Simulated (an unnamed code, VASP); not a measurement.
# Si2GeP3 in VASP and in the unnamed code

The input INCAR:

```
SYSTEM = Si2GeP3
ALGO = Normal ; EDIFF = 1E-6
EDIFFG = -0.04 ; ENCUT = 600
GGA = PE ; IBRION = 2
ISIF = 3 ; ISMEAR = 0
LASPH = .True. ; LCHARG = .False.
LREAL = .False. ; LWAVE = .False.
NELM = 80 ; NSW = 90
PREC = Accurate ; SIGMA = 0.1
```

KPOINTS

```
k-points
0
Gamma
  6 6 2
  0 0 0
```

The input POSCAR:

```
Si2GeP3
1.0
    3.2591567000      0.0000000000      0.0000000000
    0.0000000000      3.2591567000      0.0000000000
    0.0000000000      0.0000000000      9.8675378700
Si Ge P
2 1 3
Direct
    0.5000000000      0.5000000000      0.3248246900
    0.5000000000      0.5000000000      0.6751753100
    0.5000000000      0.5000000000      0.0000000000
    0.0000000000      0.0000000000      0.8390681100
    0.0000000000      0.0000000000      0.1609318900
    0.0000000000      0.0000000000      0.5000000000
```

Input for the unnamed code:

```yaml
crystal:
  lattice:
    - [3.2591567, 0.0, 0.0]
    - [0.0, 3.2591567, 0.0]
    - [0.0, 0.0, 9.86753787]
  atoms:
    - { symbol: Si, position: [0.5, 0.5, 0.32482469] }
    - { symbol: Si, position: [0.5, 0.5, 0.67517531] }
    - { symbol: Ge, position: [0.5, 0.5, 0.0] }
    - { symbol: P, position: [0.0, 0.0, 0.83906811] }
    - { symbol: P, position: [0.0, 0.0, 0.16093189] }
    - { symbol: P, position: [0.0, 0.0, 0.5] }
basis:
  ecutwfc: 420
kpoints:
  mp_grid: { grid: [6, 6, 2] }
hamiltonian:
  xc: pbe
scf:
  occupations: { method: gaussian, width: 0.1 }
  lower_state_search: "off"
output:
  forces: true
  stress: true
  eigenvalues: true
relax:
  adjacent_minimum: "off"
  f_tol: 0.04
  max_steps: 70
  cell: { stress_tol: 0.4 }
```

Change from the starting cell: species swapped into the Li3Tl2Cd type (P4/mmm, No. 123).

Alike in both runs: task relaxation of cell and atoms; functional PBE; k mesh 6 × 6 × 2; occupations gaussian, width 0.1 eV; no spin polarisation.

|  | VASP | unnamed code |
| --- | --- | --- |
| version | VASP 6.6.1 | unnamed code |
| potentials or method | VASP PAW PBE potentials, release 64 (Si, Ge_d, P), cutoff 600 eV | scalar-relativistic, plane waves, PAW |
| valence electrons in the cell | 37 | 37 |

```csv
,VASP,unnamed code,unnamed code less VASP
"gap on the k mesh at the Fermi level, each at its own relaxed structure (eV)",none,none,-
relaxed volume (Å³/atom),15.51,15.62,+0.113
relaxed cell length with the largest relative difference (Å),9.383,9.109,-0.2735
```

A gap of «none» marks a metal or a gap that the smearing closes.

Noted on VASP's run: too few bands were computed for a metal, which may touch its energy and stress.

How long it took:

- unnamed code: 109 s of wall time on 1 thread of an Intel Xeon at 2.5 GHz (Skylake/Cascade Lake), started by `dft run input.yaml --threads 1 --pin off --max-ram 2560MiB --backend cpu --events-out ev --progress --plain --runs-dir out`.

Each run was timed once on a host shared with other jobs, which can slow it. The unnamed code's time covers its whole relaxation, of 13 steps. The unnamed code was a development build. These times show the scale of the cost.

Refining the calculation:

The output of the VASP run above holds a warning:

```
Your highest band is occupied at some k-points! Unless you are
performing a calculation for an insulator or semiconductor, without
unoccupied bands, you have included TOO FEW BANDS!! Please increase
the parameter NBANDS in file INCAR to ensure that the highest band
is unoccupied at all k-points. It is always recommended to include
a few unoccupied bands to accelerate the convergence of
molecular-dynamics runs (even for insulators or semiconductors),
since the presence of unoccupied bands improves wavefunction
prediction and helps to suppress 'band-crossings'.
```

With 22 bands the highest one wasn't always empty. A run without an empty band can't tell whether further states should be occupied, and if they should, its results are off.

So the calculation was run again with this line in the INCAR, all else as before:

```
NBANDS = 31
```

The warning no longer appears.

|  | first run | second run |
| --- | --- | --- |
| relaxed volume per atom (Å³) | 15.51 | 15.47 |
| relaxed length of the third cell vector (Å) | 9.383 | 9.399 |

Here the values hardly move, which could only be known by checking.

Both runs used VASP 6.6.1, the later one in a build with local bug fixes.
